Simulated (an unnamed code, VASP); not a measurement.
# Cross-check of Pt between VASP and the unnamed code, part 2 of 3

Wanted: the spread between two codes on one cell, functional and k mesh. The cell is taken from a series of runs on this material, whose earlier steps may have relaxed, scaled, displaced or heated it; both programs get it as it stands.

VASP 6.6.1 and the unnamed code.

So far: Set-up; VASP: zone-centre phonons, PBEsol.

### Step 2. VASP: zone-centre phonons, PBEsol (continued)

Level of this step: PBEsol; plane waves and PAW (Pt) (VASP).

From OUTCAR (step 2):

```text
ion  position               nearest neighbor table
   1  0.000  0.000  0.796-   2 2.66   2 2.66   2 2.66   2 2.66   3 2.76   4 2.76   4 2.76   3 2.76

  LATTYP: Found a simple tetragonal cell.
 ALAT       =     3.7619273613
 C/A-ratio  =     8.4105780046

 Subroutine GETGRP returns: Found 16 space group operations
 (whereof  8 operations were pure point group operations)

The static configuration has the point symmetry C_4v.
 The point group associated with its full space group is D_4h.

 Found     21 irreducible k-points:

   k-points           NKPTS =     21   k-points in BZ     NKDIM =     21   number of bands    NBANDS=     37

   dimension x,y,z NGX =    28 NGY =   28 NGZ =  240
   dimension x,y,z NGXF=    56 NGYF=   56 NGZF=  480

   ENCUT  =  500.0 eV  36.75 Ry    6.06 a.u.   6.86  6.86 57.69*2*pi/ulx,y,z

   NELECT =      60.0000    total number of electrons

 k-points in reciprocal lattice and weights: Automatic mesh
   0.00000000  0.00000000  0.00000000       0.010
   0.10000000  0.00000000  0.00000000       0.040
   0.20000000  0.00000000  0.00000000       0.040
   0.30000000  0.00000000  0.00000000       0.040
   0.40000000  0.00000000  0.00000000       0.040
   0.50000000  0.00000000  0.00000000       0.020
   0.10000000  0.10000000  0.00000000       0.040
   0.20000000  0.10000000  0.00000000       0.080
   0.30000000  0.10000000  0.00000000       0.080
[...]
0.50000000  0.40000000  0.00000000       0.040
   0.50000000  0.50000000  0.00000000       0.010

 dipolmoment           0.000000      0.000000      0.000001 electrons x Angstroem

 average (electrostatic) potential at core
       1 -75.9377       2 -75.9345       3 -76.5433       4 -76.5433       5 -75.9377
       6 -75.9345

  Total       -0.2014183     -0.2014183     -0.1473070      0.0000000      0.0000000      0.0000000
  in kB       -0.7206966     -0.7206966     -0.5270806      0.0000000      0.0000000      0.0000000
  external PRESSURE =      -0.6561580 kB  Pullay stress =       0.0000000 kB

  energy-cutoff  :      500.00
  volume of cell :      447.77
      direct lattice vectors                 reciprocal lattice vectors
     0.000000000 -3.761927361  0.000000000     0.000000000 -0.265821188  0.000000000
    -3.761927361  0.000000000  0.000000000    -0.265821188  0.000000000  0.000000000
     0.000000000  0.000000000-31.639983520     0.000000000  0.000000000 -0.031605579

 POSITION                                       TOTAL-FORCE (eV/Angst)
 -----------------------------------------------------------------------------------
      0.00000      0.00000    -25.19792        -0.000000     -0.000000      0.009230
     -1.88096     -1.88096    -25.19917        -0.000000     -0.000000      0.009558
     -1.88096      0.00000    -23.17998         0.000000      0.000000      0.000000
      0.00000     -1.88096    -23.17998        -0.000000     -0.000000      0.000000
      0.00000      0.00000    -21.16204        -0.000000     -0.000000     -0.009230
     -1.88096     -1.88096    -21.16079         0.000000     -0.000000     -0.009558
 -----------------------------------------------------------------------------------
    total drift:                               -0.000000     -0.000000      0.000072

 Eigenvectors and eigenvalues of the dynamical matrix
 ----------------------------------------------------

   1 f  =    6.041731 THz    37.961318 2PiTHz  201.530468 cm-1    24.986582 meV
             X         Y         Z           dx          dy          dz
      0.000000  0.000000-25.197922     0.027260    0.140669    0.000000
     -1.880964 -1.880964-25.199173    -0.027142   -0.140062   -0.000000
     -1.880964  0.000000-23.179984    -0.129027    0.664591    0.000000
      0.000000 -1.880964-23.179984     0.128790   -0.665818   -0.000000
      0.000000  0.000000-21.162045     0.027260    0.140669   -0.000000
     -1.880964 -1.880964-21.160794    -0.027142   -0.140062    0.000000

   2 f  =    6.041731 THz    37.961318 2PiTHz  201.530468 cm-1    24.986582 meV
             X         Y         Z           dx          dy          dz
      0.000000  0.000000-25.197922    -0.140669    0.027260   -0.000000
     -1.880964 -1.880964-25.199173     0.140062   -0.027142   -0.000000
     -1.880964  0.000000-23.179984     0.665818    0.128790   -0.000000
      0.000000 -1.880964-23.179984    -0.664591   -0.129027    0.000000
      0.000000  0.000000-21.162045    -0.140669    0.027260   -0.000000
     -1.880964 -1.880964-21.160794     0.140062   -0.027142    0.000000

   3 f  =    5.220555 THz    32.801717 2PiTHz  174.138982 cm-1    21.590472 meV
             X         Y         Z           dx          dy          dz
      0.000000  0.000000-25.197922    -0.000000   -0.000000   -0.307560
     -1.880964 -1.880964-25.199173     0.000000    0.000000   -0.306726
     -1.880964  0.000000-23.179984     0.000000   -0.000000    0.557966
      0.000000 -1.880964-23.179984    -0.000000    0.000000    0.557966
      0.000000  0.000000-21.162045     0.000000    0.000000   -0.307560
     -1.880964 -1.880964-21.160794    -0.000000   -0.000000   -0.306726

   4 f  =    4.627304 THz    29.074211 2PiTHz  154.350259 cm-1    19.136985 meV
             X         Y         Z           dx          dy          dz
      0.000000  0.000000-25.197922    -0.162295   -0.473136    0.000000
     -1.880964 -1.880964-25.199173     0.162167    0.472763   -0.000000
     -1.880964  0.000000-23.179984     0.000000   -0.000000    0.000000
      0.000000 -1.880964-23.179984    -0.000000    0.000000   -0.000000
      0.000000  0.000000-21.162045     0.162295    0.473136   -0.000000
     -1.880964 -1.880964-21.160794    -0.162167   -0.472763    0.000000

   5 f  =    4.627304 THz    29.074211 2PiTHz  154.350259 cm-1    19.136985 meV
             X         Y         Z           dx          dy          dz
      0.000000  0.000000-25.197922    -0.473136    0.162295   -0.000000
     -1.880964 -1.880964-25.199173     0.472763   -0.162167    0.000000
     -1.880964  0.000000-23.179984     0.000000   -0.000000   -0.000000
      0.000000 -1.880964-23.179984    -0.000000   -0.000000    0.000000
      0.000000  0.000000-21.162045     0.473136   -0.162295    0.000000
     -1.880964 -1.880964-21.160794    -0.472763    0.162167   -0.000000

   6 f  =    4.507297 THz    28.320180 2PiTHz  150.347233 cm-1    18.640673 meV
             X         Y         Z           dx          dy          dz
      0.000000  0.000000-25.197922    -0.455253    0.150361    0.000000
     -1.880964 -1.880964-25.199173     0.454646   -0.150160   -0.000000
     -1.880964  0.000000-23.179984    -0.191389   -0.063615    0.000000
      0.000000 -1.880964-23.179984     0.192611    0.063212   -0.000000
      0.000000  0.000000-21.162045    -0.455253    0.150361   -0.000000
     -1.880964 -1.880964-21.160794     0.454646   -0.150160    0.000000

   7 f  =    4.507297 THz    28.320180 2PiTHz  150.347233 cm-1    18.640673 meV
             X         Y         Z           dx          dy          dz
      0.000000  0.000000-25.197922     0.150361    0.455253    0.000000
     -1.880964 -1.880964-25.199173    -0.150160   -0.454646   -0.000000
     -1.880964  0.000000-23.179984     0.063212   -0.192611   -0.000000
      0.000000 -1.880964-23.179984    -0.063615    0.191389    0.000000
      0.000000  0.000000-21.162045     0.150361    0.455253   -0.000000
     -1.880964 -1.880964-21.160794    -0.150160   -0.454646    0.000000

   8 f  =    3.682106 THz    23.135355 2PiTHz  122.821837 cm-1    15.227960 meV
             X         Y         Z           dx          dy          dz
      0.000000  0.000000-25.197922    -0.000000   -0.000000    0.000000
     -1.880964 -1.880964-25.199173     0.000000   -0.000000    0.000000
     -1.880964  0.000000-23.179984    -0.000000    0.000000   -0.707107
      0.000000 -1.880964-23.179984     0.000000    0.000000    0.707107
      0.000000  0.000000-21.162045    -0.000000   -0.000000   -0.000000
     -1.880964 -1.880964-21.160794     0.000000   -0.000000   -0.000000

   9 f  =    3.294539 THz    20.700198 2PiTHz  109.893985 cm-1    13.625112 meV
             X         Y         Z           dx          dy          dz
      0.000000  0.000000-25.197922     0.287591   -0.015485    0.000000
     -1.880964 -1.880964-25.199173     0.288963   -0.015559    0.000000
     -1.880964  0.000000-23.179984    -0.575990    0.031068    0.000000
      0.000000 -1.880964-23.179984    -0.577001    0.031014    0.000000
      0.000000  0.000000-21.162045     0.287591   -0.015485   -0.000000
     -1.880964 -1.880964-21.160794     0.288963   -0.015559   -0.000000

  10 f  =    3.294539 THz    20.700198 2PiTHz  109.893985 cm-1    13.625112 meV
             X         Y         Z           dx          dy          dz
      0.000000  0.000000-25.197922    -0.015485   -0.287591   -0.000000
     -1.880964 -1.880964-25.199173    -0.015559   -0.288963   -0.000000
     -1.880964  0.000000-23.179984     0.031014    0.577001    0.000000
      0.000000 -1.880964-23.179984     0.031068    0.575990   -0.000000
      0.000000  0.000000-21.162045    -0.015485   -0.287591    0.000000
     -1.880964 -1.880964-21.160794    -0.015559   -0.288963    0.000000

  11 f  =    3.220455 THz    20.234712 2PiTHz  107.422799 cm-1    13.318724 meV
             X         Y         Z           dx          dy          dz
      0.000000  0.000000-25.197922     0.000000    0.000000   -0.501127
     -1.880964 -1.880964-25.199173     0.000000    0.000000   -0.498870
     -1.880964  0.000000-23.179984    -0.000000   -0.000000   -0.000000
      0.000000 -1.880964-23.179984    -0.000000   -0.000000    0.000000
      0.000000  0.000000-21.162045     0.000000    0.000000    0.501127
     -1.880964 -1.880964-21.160794     0.000000    0.000000    0.498870

  12 f  =    2.636642 THz    16.566507 2PiTHz   87.948894 cm-1    10.904268 meV
             X         Y         Z           dx          dy          dz
      0.000000  0.000000-25.197922     0.000000    0.000000   -0.500126
     -1.880964 -1.880964-25.199173     0.000000    0.000000    0.499873
     -1.880964  0.000000-23.179984    -0.000000   -0.000000   -0.000887
      0.000000 -1.880964-23.179984    -0.000000   -0.000000   -0.000887
      0.000000  0.000000-21.162045    -0.000000   -0.000000   -0.500126
     -1.880964 -1.880964-21.160794    -0.000000    0.000000    0.499873

  13 f  =    1.514725 THz     9.517298 2PiTHz   50.525786 cm-1     6.264396 meV
             X         Y         Z           dx          dy          dz
      0.000000  0.000000-25.197922     0.080419   -0.493290   -0.000000
     -1.880964 -1.880964-25.199173     0.080483   -0.493680    0.000000
     -1.880964  0.000000-23.179984    -0.000000   -0.000000    0.000000
      0.000000 -1.880964-23.179984    -0.000000   -0.000000   -0.000000
      0.000000  0.000000-21.162045    -0.080419    0.493290    0.000000
     -1.880964 -1.880964-21.160794    -0.080483    0.493680   -0.000000
    [... 43 further lines ...]
      0.000000  0.000000-21.162045    -0.000000   -0.000000    0.394056
     -1.880964 -1.880964-21.160794    -0.000000   -0.000000    0.395027

 ELASTIC MODULI CONTR FROM IONIC RELAXATION (kBar)
 Direction    XX          YY          ZZ          XY          YZ          ZX
 --------------------------------------------------------------------------------
 XX        -472.8123   -472.8123   -608.0905      0.0000      0.0000      0.0000
 YY        -472.8123   -472.8123   -608.0905      0.0000      0.0000      0.0000
 ZZ        -608.0905   -608.0905   -782.0749      0.0000      0.0000      0.0000
 XY           0.0000      0.0000      0.0000      0.0000      0.0000      0.0000
 YZ           0.0000      0.0000      0.0000      0.0000    -99.1253     -0.0000
 ZX           0.0000      0.0000      0.0000      0.0000     -0.0000   -105.7843
 --------------------------------------------------------------------------------

 vacuum level on the upper side and lower side of the slab         3.410         3.410
```

Energies printed during the response cycles are not total energies of the cell. The PAW data sets were made with PBE, which is usual practice but a small mismatch for other functionals.

### Going back: the dipole correction in a response run

The input of VASP's phonon run of Pt at PBEsol combines linear response (IBRION = 8) with the dipole correction (LDIPOL). VASP doesn't warn of that, but in this version the combination can spoil the modes that move atoms along the normal.

The rerun leaves the dipole correction out. Changes to INCAR:

```diff
-LDIPOL = .TRUE.
-IDIPOL = 3
-DIPOL = 0.5 0.5 0.733
-LVHAR = .TRUE.
```

VASP rounds the bands to 40 for these ranks. Before and after:

| run | LDIPOL |
| --- | --- |
| first run | on |
| rerun | off |
| finite displacements | on |

The modes in cm⁻¹, with imaginary ones negative and each column sorted, so that a row need not be the same vibration throughout:

| no. | first run | rerun | finite displacements |
| --- | --- | --- | --- |
| 1 | -8.0 | 0.0 | 0.0 |
| 2 | 0.0 | 0.0 | 0.0 |
| 3 | 0.0 | 0.0 | 0.0 |
| 4 | 30.4 | 30.3 | 19.2 |
| 5 | 50.5 | 50.5 | 50.6 |
| 6 | 50.5 | 50.5 | 50.6 |
| 7 | 87.9 | 87.9 | 88.1 |
| 8 | 107.4 | 106.9 | 106.9 |
| 9 | 109.9 | 109.9 | 110.0 |
| 10 | 109.9 | 109.9 | 110.0 |
| 11 | 122.8 | 122.8 | 123.0 |
| 12 | 150.3 | 150.3 | 148.5 |
| 13 | 150.3 | 150.3 | 148.5 |
| 14 | 154.4 | 154.3 | 154.4 |
| 15 | 154.4 | 154.3 | 154.4 |
| 16 | 174.1 | 174.0 | 174.0 |
| 17 | 201.5 | 201.5 | 201.4 |
| 18 | 201.5 | 201.5 | 201.4 |

Finite displacements (IBRION = 6) are an independent check, and do work with the dipole correction. Row by row, the rerun and that check differ most at no. 4 (30.3 against 19.2 cm⁻¹). Where the two methods differ, the frequency stays in doubt. The first run was on 2 MPI ranks of AMD EPYC 7R13 (Zen 3), shared host. The new runs used another build of VASP 6.6.1, on 16 MPI ranks of AMD EPYC (Zen 3) in a virtual machine, shared host.

Row by row, the first run and the rerun differ most at no. 1 (-8.0 against 0.0 cm⁻¹). The new values replace the first ones. Whatever else rests on the first run is still printed as it gave it, and may be off too.

(Part 2 of 3 ends here.)

[Lines on the potential files, build, host, timing and source positions are cut from VASP's logs without a mark.]

[Logs are printed without paths, hosts, clocks, repeated set-up lines and the standing remarks that a program may print on its own settings, such as how far it seeks lower states.]

[Hosts, paths, dates, database ids (printed as entryN), source tags and the programs' standing remarks are cut or masked in the printed files.]

[VASP runs that did not converge can be left out without a line of their own.]
